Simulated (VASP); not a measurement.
# SiB5C (F-43m) in VASP: a series of runs

The runs below take SiB5C through single point, relaxation of cell and atoms, with PBE.

Program: VASP 6.6.1. These are calculated values, not measurements. Logs are shortened: lines on timing, memory, paths and dates and some standing lists are left out, and cuts for length are marked.

**1. The cell of the first run**

The structure is cubic, space group F-43m (No. 216). The conventional cell has a = 7.833 Å, b = 7.833 Å, c = 7.833 Å, α = 90.00°, β = 90.00°, γ = 90.00°. Within 2.5 Å of Si (site symmetry -43m) lie 4 B at 1.91 Å. Within 2.0 Å of B (site symmetry 3m) lie 1 C at 1.48 Å and 1 Si at 1.91 Å. Within 4.3 Å of B (site symmetry -43m) lie 12 B at 3.29 Å and 4 Si at 3.39 Å and 6 C at 3.92 Å. C (site symmetry -43m) has 4 B at 1.48 Å within 2.0 Å.

The cell was built from a structure type or drawn by symmetry, and may not be a known phase.

**2. Single point, PBE**

File INCAR:

```
PREC = Accurate
ENCUT = 600
EDIFF = 1E-6
ISMEAR = 0
SIGMA = 0.2
LREAL = False
LASPH = True
NELM = 120
ALGO = Normal
ISIF = 2
LWAVE = False
LCHARG = False
GGA = PE
NBANDS = 20
GGA_COMPAT = False
```

File KPOINTS:

```
Automatic mesh
0
Gamma
  4 4 4
```

File POSCAR:

```
SiB5C
1.0
    0.0000000000      3.9164896787      3.9164896787
    3.9164896787      0.0000000000      3.9164896787
    3.9164896787      3.9164896787      0.0000000000
Si B C
1 5 1
Direct
    0.0000000000      0.0000000000      0.0000000000
    0.1406590021      0.1406590021      0.1406590021
    0.1406590021      0.1406590021      0.5780229937
    0.1406590021      0.5780229937      0.1406590021
    0.5780229937      0.1406590021      0.1406590021
    0.7500000000      0.7500000000      0.7500000000
    0.2500000000      0.2500000000      0.2500000000
```

Potentials or basis: VASP PAW PBE potentials, release 64 (Si, B, C).

Run with:

```
$ cat potpaw_PBE.64/Si/POTCAR potpaw_PBE.64/B/POTCAR potpaw_PBE.64/C/POTCAR > POTCAR
$ mpirun -np 1 vasp_std > vasp.out
```

OUTCAR:

```text
PREC = Accurate
   ENCUT = 600
   EDIFF = 1E-6
   ISMEAR = 0
   LREAL = False
   LASPH = True
   NELM = 120
   ISIF = 2
   GGA = PE

 ion  position               nearest neighbor table
   1  0.000  0.000  0.000-   3 1.91   4 1.91   5 1.91   2 1.91
   2  0.141  0.141  0.141-   7 1.48   1 1.91
   3  0.141  0.141  0.578-   7 1.48   1 1.91
   4  0.141  0.578  0.141-   7 1.48   1 1.91
   5  0.578  0.141  0.141-   7 1.48   1 1.91
   6  0.750  0.750  0.750-
   7  0.250  0.250  0.250-   2 1.48   3 1.48   4 1.48   5 1.48

  LATTYP: Found a face centered cubic cell.
 ALAT       =     7.8329793574

  Lattice vectors:

 A1 = (   0.0000000000,   3.9164896787,   3.9164896787)
 A2 = (   3.9164896787,   0.0000000000,   3.9164896787)
 A3 = (   3.9164896787,   3.9164896787,   0.0000000000)

Analysis of symmetry for initial positions (statically):
=====================================================================
 Subroutine PRICEL returns:
 Original cell was already a primitive cell.

 Routine SETGRP: Setting up the symmetry group for a
 face centered cubic supercell.

 Subroutine GETGRP returns: Found 24 space group operations
 (whereof 24 operations were pure point group operations)
 out of a pool of 48 trial point group operations.

The static configuration has the point symmetry T_d .

Analysis of symmetry for dynamics (positions and initial velocities):
=====================================================================
 Subroutine PRICEL returns:
 Original cell was already a primitive cell.

 Routine SETGRP: Setting up the symmetry group for a
 face centered cubic supercell.

 Subroutine GETGRP returns: Found 24 space group operations
 (whereof 24 operations were pure point group operations)
 out of a pool of 48 trial point group operations.

The dynamic configuration has the point symmetry T_d .

 Subroutine INISYM returns: Found 24 space group operations
 (whereof 24 operations are pure point group operations),
 and found     1 'primitive' translations

----------------------------------------------------------------------------------------

                                     Primitive cell

  volume of cell :     120.1492

  direct lattice vectors                    reciprocal lattice vectors
     0.000000000  3.916489679  3.916489679    -0.127665343  0.127665343  0.127665343
     3.916489679  0.000000000  3.916489679     0.127665343 -0.127665343  0.127665343
     3.916489679  3.916489679  0.000000000     0.127665343  0.127665343 -0.127665343

  length of vectors
     5.538752821  5.538752821  5.538752821     0.221122861  0.221122861  0.221122861

  position of ions in fractional coordinates (direct lattice)
     0.000000000  0.000000000  0.000000000
     0.140659002  0.140659002  0.140659002
     0.140659002  0.140659002  0.578022994
     0.140659002  0.578022994  0.140659002
     0.578022994  0.140659002  0.140659002
     0.750000000  0.750000000  0.750000000
     0.250000000  0.250000000  0.250000000

  ion indices of the primitive-cell ions
   primitive index   ion index
                 1           1
                 2           2
                 3           3
                 4           4
                 5           5
                 6           6
                 7           7

----------------------------------------------------------------------------------------

 KPOINTS: Automatic mesh

Automatic generation of k-mesh.
 Grid dimensions read from file:
 generate k-points for:    4    4    4

 Generating k-lattice:

  Cartesian coordinates                     Fractional coordinates (reciprocal lattice)
    -0.031916336  0.031916336  0.031916336     0.250000000  0.000000000  0.000000000
     0.031916336 -0.031916336  0.031916336     0.000000000  0.250000000  0.000000000
     0.031916336  0.031916336 -0.031916336     0.000000000  0.000000000  0.250000000

  Length of vectors
     0.055280715  0.055280715  0.055280715

  Shift w.r.t. Gamma in fractional coordinates (k-lattice)
     0.000000000  0.000000000  0.000000000

 Subroutine IBZKPT returns following result:
 ===========================================

 Found      8 irreducible k-points:

 Following reciprocal coordinates:
            Coordinates               Weight
  0.000000  0.000000  0.000000      1.000000
  0.250000  0.000000  0.000000      8.000000
  0.500000  0.000000  0.000000      4.000000
  0.250000  0.250000  0.000000      6.000000
  0.500000  0.250000  0.000000     24.000000
 -0.250000  0.250000  0.000000     12.000000
  0.500000  0.500000  0.000000      3.000000
 -0.250000  0.500000  0.250000      6.000000
   k-points           NKPTS =      8   k-points in BZ     NKDIM =      8   number of bands    NBANDS=     20
   number of dos      NEDOS =    301   number of ions     NIONS =      7
   total plane-waves  NPLWV = 110592
   dimension x,y,z NGX =    48 NGY =   48 NGZ =   48
   dimension x,y,z NGXF=    96 NGYF=   96 NGZF=   96
   ions per type =               1   5   1
[... 54 lines left out ...]
  ---------------------------------------------------
  ext. energy  EPLUGINS =         0.00000000
  ---------------------------------------------------
  free energy    TOTEN  =       -35.34108460 eV

  energy without entropy =      -35.22636885  energy(sigma->0) =      -35.28372672

 E-fermi :   1.7168     XC(G=0):  -8.1457

 val. band max:        1.7054181622   @ k =   0.5000   0.5000   0.0000
 cond. band min:       1.7669574467   @ k =   0.2500   0.0000   0.0000
 fundamental gap:      0.0615392845
 Fermi energy:         1.7168234921

 k-point     1 :       0.0000    0.0000    0.0000
  band No.  band energies     occupation
      1     -14.0230      2.00000
      2      -8.6453      2.00000
      3      -6.5436      2.00000
      4      -6.5436      2.00000
      5      -6.5436      2.00000
      6      -3.4196      2.00000
[... 12 lines left out ...]
     19       6.0264      0.00000
     20       6.0264      0.00000

 k-point     2 :       0.2500    0.0000    0.0000
  band No.  band energies     occupation
      1     -13.9968      2.00000
      2      -8.7796      2.00000
      3      -6.5954      2.00000
      4      -6.5954      2.00000
      5      -6.4306      2.00000
      6      -3.7445      2.00000
[... 12 lines left out ...]
     19       5.0004      0.00000
     20       5.9613      0.00000

 k-point     3 :       0.5000    0.0000    0.0000
  band No.  band energies     occupation
      1     -13.9700      2.00000
      2      -8.8978      2.00000
      3      -6.6438      2.00000
      4      -6.6438      2.00000
      5      -6.3786      2.00000
      6      -3.7082      2.00000
[... 12 lines left out ...]
     19       4.4842      0.00000
     20       6.0691      0.00000

 k-point     4 :       0.2500    0.2500    0.0000
  band No.  band energies     occupation
      1     -13.9882      2.00000
      2      -8.8099      2.00000
      3      -6.6861      2.00000
      4      -6.6861      2.00000
      5      -6.2148      2.00000
      6      -4.1109      2.00000
[... 12 lines left out ...]
     19       5.3034      0.00000
     20       5.3034      0.00000

 k-point     5 :       0.5000    0.2500    0.0000
  band No.  band energies     occupation
      1     -13.9617      2.00000
      2      -8.9078      2.00000
      3      -6.8577      2.00000
      4      -6.7318      2.00000
      5      -6.0159      2.00000
      6      -4.0757      2.00000
[... 12 lines left out ...]
     19       4.4570      0.00000
     20       5.2745      0.00000

 k-point     6 :      -0.2500    0.2500    0.0000
  band No.  band energies     occupation
      1     -13.9704      2.00000
      2      -8.8796      2.00000
      3      -6.8569      2.00000
      4      -6.6457      2.00000
      5      -6.1194      2.00000
      6      -3.7966      2.00000
[... 12 lines left out ...]
     19       4.6698      0.00000
     20       5.4533      0.00000

 k-point     7 :       0.5000    0.5000    0.0000
  band No.  band energies     occupation
      1     -13.9532      2.00000
      2      -8.9338      2.00000
      3      -6.8128      2.00000
      4      -6.8128      2.00000
      5      -5.9163      2.00000
      6      -4.5399      2.00000
[... 12 lines left out ...]
     19       4.8483      0.00000
     20       4.8483      0.00000

 k-point     8 :      -0.2500    0.5000    0.2500
  band No.  band energies     occupation
      1     -13.9529      2.00000
      2      -8.9275      2.00000
      3      -6.8658      2.00000
      4      -6.8658      2.00000
      5      -5.8565      2.00000
      6      -3.8590      2.00000
[... 12 lines left out ...]
     19       4.5350      0.00000
     20       4.7331      0.00000

------------------------ aborting loop because EDIFF is reached ----------------------------------------

  FORCE on cell =-STRESS in cart. coord.  units (eV):
  Direction    XX          YY          ZZ          XY          YZ          ZX
  --------------------------------------------------------------------------------------
  -------------------------------------------------------------------------------------
  Total        0.0415858      0.0415858      0.0415858     -0.0000000     -0.0000000     -0.0000000
  in kB        0.5545424      0.5545424      0.5545424     -0.0000000     -0.0000000     -0.0000000
  external PRESSURE =       0.5545424 kB  Pullay stress =       0.0000000 kB

 VOLUME and BASIS-vectors are now :
 -----------------------------------------------------------------------------
  energy-cutoff  :      600.00
  volume of cell :      120.15
      direct lattice vectors                 reciprocal lattice vectors
     0.000000000  3.916489679  3.916489679    -0.127665343  0.127665343  0.127665343
     3.916489679  0.000000000  3.916489679     0.127665343 -0.127665343  0.127665343
     3.916489679  3.916489679  0.000000000     0.127665343  0.127665343 -0.127665343

 POSITION                                       TOTAL-FORCE (eV/Angst)
 -----------------------------------------------------------------------------------
      0.00000      0.00000      0.00000        -0.000000     -0.000000     -0.000000
      1.10178      1.10178      1.10178        -0.017108     -0.017108     -0.017108
      2.81471      2.81471      1.10178         0.017108      0.017108     -0.017108
      2.81471      1.10178      2.81471         0.017108     -0.017108      0.017108
      1.10178      2.81471      2.81471        -0.017108      0.017108      0.017108
      5.87473      5.87473      5.87473        -0.000000     -0.000000     -0.000000
      1.95824      1.95824      1.95824        -0.000000     -0.000000     -0.000000
 -----------------------------------------------------------------------------------
    total drift:                               -0.000000     -0.000000     -0.000000

  FREE ENERGIE OF THE ION-ELECTRON SYSTEM (eV)
  ---------------------------------------------------
  free  energy   TOTEN  =       -35.3410845962 eV

  energy  without entropy=      -35.2263688478  energy(sigma->0) =      -35.28372672
```

Run time: 73 s. Hardware: 1 thread of Intel Xeon 8259CL, shared host; peak memory 0.31 GiB.

Results:

- Free energy: -35.3411 eV
- Pressure: 0.1 GPa
- Largest force: 0.030 eV/Å
- Band gap on the k mesh: zero (an odd number of electrons rules out a gap without spin polarisation)

Forces on the atoms (eV/Å):
```
Si   0.000  0.000  0.000
B   -0.017 -0.017 -0.017
B    0.017  0.017 -0.017
B    0.017 -0.017  0.017
B   -0.017  0.017  0.017
B    0.000  0.000  0.000
C    0.000  0.000  0.000
```

**3. Relaxation of cell and atoms, PBE**

This run uses another cell than the first one, of 10.51 Å³/atom.

File INCAR:

```
PREC = Accurate ; ENCUT = 600
EDIFF = 1E-7 ; ISMEAR = 0
SIGMA = 0.2 ; LREAL = False
LASPH = True ; NELM = 120
ALGO = Normal ; ISIF = 3
LWAVE = False ; LCHARG = False
GGA = PE ; IBRION = 2
NSW = 36 ; EDIFFG = -0.08
GGA_COMPAT = False ; NELMIN = 4
```

KPOINTS is that of step 2.

File POSCAR:

```
SiB5C
1.0
    0.0000000000      3.3255095000      3.3255095000
    3.3255095000      0.0000000000      3.3255095000
    3.3255095000      3.3255095000      0.0000000000
Si B C
1 5 1
Direct
    0.2500000000      0.2500000000      0.2500000000
    0.8868233700      0.8868233700      0.8868233700
    0.8868233700      0.8868233700      0.3395299000
    0.8868233700      0.3395299000      0.8868233700
    0.3395299000      0.8868233700      0.8868233700
    0.7500000000      0.7500000000      0.7500000000
    0.5000000000      0.5000000000      0.5000000000
```

Potentials or basis: VASP PAW PBE potentials, release 64 (Si, B, C).

Run with:

```
$ cat potpaw_PBE.64/Si/POTCAR potpaw_PBE.64/B/POTCAR potpaw_PBE.64/C/POTCAR > POTCAR
$ mpirun -np 1 vasp_std > vasp.out
```

Wall time 2.8 min (1 thread of Intel Xeon 8259CL, shared host); peak memory 0.24 GiB.

It converged, with:

* Free energy: -37.7362 eV
* Relaxed volume: 8.88 Å³/atom
* Relaxed cell: a = 4.447 Å, b = 4.447 Å, c = 4.447 Å, α = 60.00°, β = 60.00°, γ = 60.00°
* Space group after relaxing (to 0.1 Å): F-43m (No. 216)
* Energy gained by relaxing: 353.8 meV/atom
* Ionic steps: 8
* Pressure after relaxing: 0.1 GPa

Step by step:
```
step  energy change (eV)  largest force (eV/Å)  pressure (GPa)  volume (Å³)
   1              0.0000                4.8432          -13.40        73.55
   2             -2.0416                3.1693            0.14        64.59
   3             -2.3494                0.2107           -8.15        66.69
   4             -2.3521                0.3933           -7.69        66.54
   5             -2.4728                0.2968            0.43        62.14
   6             -2.4728                0.2966            0.43        62.13
   7             -2.4700                0.3939           -0.26        62.23
   8             -2.4764                0.0011            0.11        62.18
```

Final structure:
```
CELL_PARAMETERS angstrom
0.00000 3.14434 3.14434
3.14434 0.00000 3.14434
3.14434 3.14434 0.00000
ATOMIC_POSITIONS crystal
Si 0.25000 0.25000 0.25000
B 0.90093 0.90093 0.90093
B 0.90093 0.90093 0.29721
B 0.90093 0.29721 0.90093
B 0.29721 0.90093 0.90093
B 0.75000 0.75000 0.75000
C 0.50000 0.50000 0.50000
```

Levels at points of the mesh, in eV from the Fermi level:
| k point | band 10 | band 11 | band 12 | band 13 | band 14 | band 15 |
| --- | --- | --- | --- | --- | --- | --- |
| (0.00, 0.00, 0.00) | -3.62 | -1.34 | -1.34 | -1.34 | -0.83 | -0.83 |
| (0.50, 0.00, 0.00) | -1.21 | -0.84 | -0.84 | 1.86 | 2.71 | 2.71 |
| (0.50, 0.50, 0.00) | 0.35 | 0.60 | 0.60 | 1.35 | 1.36 | 1.41 |

Caveat: the k points lie up to 0.43 Å⁻¹ apart in the final cell; the volume moved by over 15 % at a fixed basis, so the end points are rough; the highest band isn't always empty, so the run may have too few bands.

**4. Relaxation of cell and atoms, PBE**

This run uses another cell than the first one, of 10.56 Å³/atom.

File INCAR:

```
SYSTEM = SiB5C
PREC = Accurate
ENCUT = 600
EDIFF = 1E-7
ISMEAR = 0
SIGMA = 0.2
LREAL = .False.
LASPH = .True.
NELM = 120
ALGO = Normal
ISIF = 3
LWAVE = .False.
LCHARG = .False.
GGA = PE
IBRION = 2
NSW = 36
EDIFFG = -0.08
GGA_COMPAT = .False.
NELMIN = 4
```

File KPOINTS:

```
Automatic mesh
0
Gamma
  4 4 4
  0 0 0
```

File POSCAR:

```
SiB5C
1.0
    0.0000000000      3.3308412800      3.3308412800
    3.3308412800      0.0000000000      3.3308412800
    3.3308412800      3.3308412800      0.0000000000
Si B C
1 5 1
Direct
    0.0000000000      0.0000000000      0.0000000000
    0.1319765200      0.1319765200      0.1319765200
    0.1319765200      0.1319765200      0.6040704300
    0.1319765200      0.6040704300      0.1319765200
    0.6040704300      0.1319765200      0.1319765200
    0.7500000000      0.7500000000      0.7500000000
    0.2500000000      0.2500000000      0.2500000000
```

Run with:

```
$ cat potpaw_PBE.64/Si/POTCAR potpaw_PBE.64/B/POTCAR potpaw_PBE.64/C/POTCAR > POTCAR
$ mpirun -np 1 vasp_std > vasp.out
```

Wall time 5.5 min (1 thread of Intel Xeon 8259CL, shared host); peak memory 0.24 GiB.

It converged, with:

```yaml
Free_energy: -35.3240 eV
Relaxed_volume: 17.18 Å³/atom
Relaxed_cell: a = 5.540 Å, b = 5.540 Å, c = 5.540 Å, α = 60.00°, β = 60.00°, γ = 60.00°
Space_group_after_relaxing_to_0.1_Å: F-43m (No. 216)
Pressure_after_relaxing: 0.0 GPa
Largest_force_after_relaxing: 0.003 eV/Å
Band_gap_on_the_k_mesh: zero (an odd number of electrons rules out a gap without spin polarisation)
```

Forces on the atoms (eV/Å):
```
Si   0.000  0.000  0.000
B   -0.002 -0.002 -0.002
B    0.002  0.002 -0.002
B    0.002 -0.002  0.002
B   -0.002  0.002  0.002
B    0.000  0.000  0.000
C    0.000  0.000  0.000
```

Final structure:
```yaml
crystal:
  lattice:
    - [0.00000, 3.91742, 3.91742]
    - [3.91742, 0.00000, 3.91742]
    - [3.91742, 3.91742, 0.00000]
  atoms:
    - { symbol: Si, position: [0.00000, 0.00000, 0.00000] }
    - { symbol: B, position: [0.14062, 0.14062, 0.14062] }
    - { symbol: B, position: [0.14062, 0.14062, 0.57815] }
    - { symbol: B, position: [0.14062, 0.57815, 0.14062] }
    - { symbol: B, position: [0.57815, 0.14062, 0.14062] }
    - { symbol: B, position: [0.75000, 0.75000, 0.75000] }
    - { symbol: C, position: [0.25000, 0.25000, 0.25000] }
```

Levels at points of the mesh, in eV from the Fermi level:
```
           k point  band 9  band 10  band 11  band 12  band 13  band 14
(0.00, 0.00, 0.00)   -4.50    -0.96    -0.96    -0.08    -0.08    -0.08
(0.50, 0.00, 0.00)   -4.27    -1.24    -1.24     0.44     0.90     0.90
(0.50, 0.50, 0.00)   -4.24    -0.63    -0.05    -0.05    -0.01     0.36
```

Caveat: the k points lie up to 0.35 Å⁻¹ apart in the final cell, too coarse for converged energies and pressures of a metal; the volume moved by over 15 % at a fixed basis, so the end points are rough.

**5. The runs side by side**

| task | cell | gap on the mesh (eV) | pressure (GPa) | relaxed volume (Å³/atom) |
| --- | --- | --- | --- | --- |
| single point | a = 5.539 Å, angles 60.0°, 7 atoms, atomic positions A | none | 0.1 | - |
| relaxation of cell and atoms | relaxed from a = 4.703 Å, angles 60.0°, 7 atoms, atomic positions B | - | 0.1 | 8.88 |
| relaxation of cell and atoms | relaxed from a = 4.711 Å, angles 60.0°, 7 atoms, atomic positions C | none | 0.0 | 17.18 |

Alike in all rows: level PBE; potentials or basis VASP PAW PBE potentials, release 64 (Si, B, C); no spin polarisation; k mesh 4 × 4 × 4; cutoff (eV) 600; smearing gaussian 0.2 eV.

Caveats: some runs use coarse meshes; the volume moved by over 15 % at a fixed basis, so the end points are rough (at least some runs); the highest band isn't always empty, so the run may have too few bands (at least some runs).

Absolute energies hang on the potentials; compare differences alone.

The «fundamental gap» in VASP's log is the distance between the sampled levels on either side of the Fermi energy, which even a metal has on a finite mesh.

Checking the settings:

The output of one of the VASP runs behind these results (SiB5C, PBE, 4×4×4 mesh) holds a warning:

```
Your highest band is occupied at some k-points! Unless you are
performing a calculation for an insulator or semiconductor, without
unoccupied bands, you have included TOO FEW BANDS!! Please increase
the parameter NBANDS in file INCAR to ensure that the highest band
is unoccupied at all k-points. It is always recommended to include
a few unoccupied bands to accelerate the convergence of
molecular-dynamics runs (even for insulators or semiconductors),
since the presence of unoccupied bands improves wavefunction
prediction and helps to suppress 'band-crossings'.
```

With 15 bands the highest one wasn't always empty. A run without an empty band can't tell whether further states should be occupied, and if they should, its results are off.

So the calculation was run again with this line in the INCAR, and nothing else changed:

```
NBANDS = 21
```

The warning no longer appears.

|  | first run | second run |
| --- | --- | --- |
| energy per atom, σ → 0 (eV) | -5.3888 | -5.3888 |
| relaxed volume per atom (Å³) | 8.88 | 8.88 |
| relaxed length of the first cell vector (Å) | 4.447 | 4.447 |

Here the values hardly move, which could only be known by checking.

Both runs used VASP 6.6.1, the later one in a build with local bug fixes. The second took 110 s on one core of an Intel Xeon Platinum 8259CL, on a shared host.
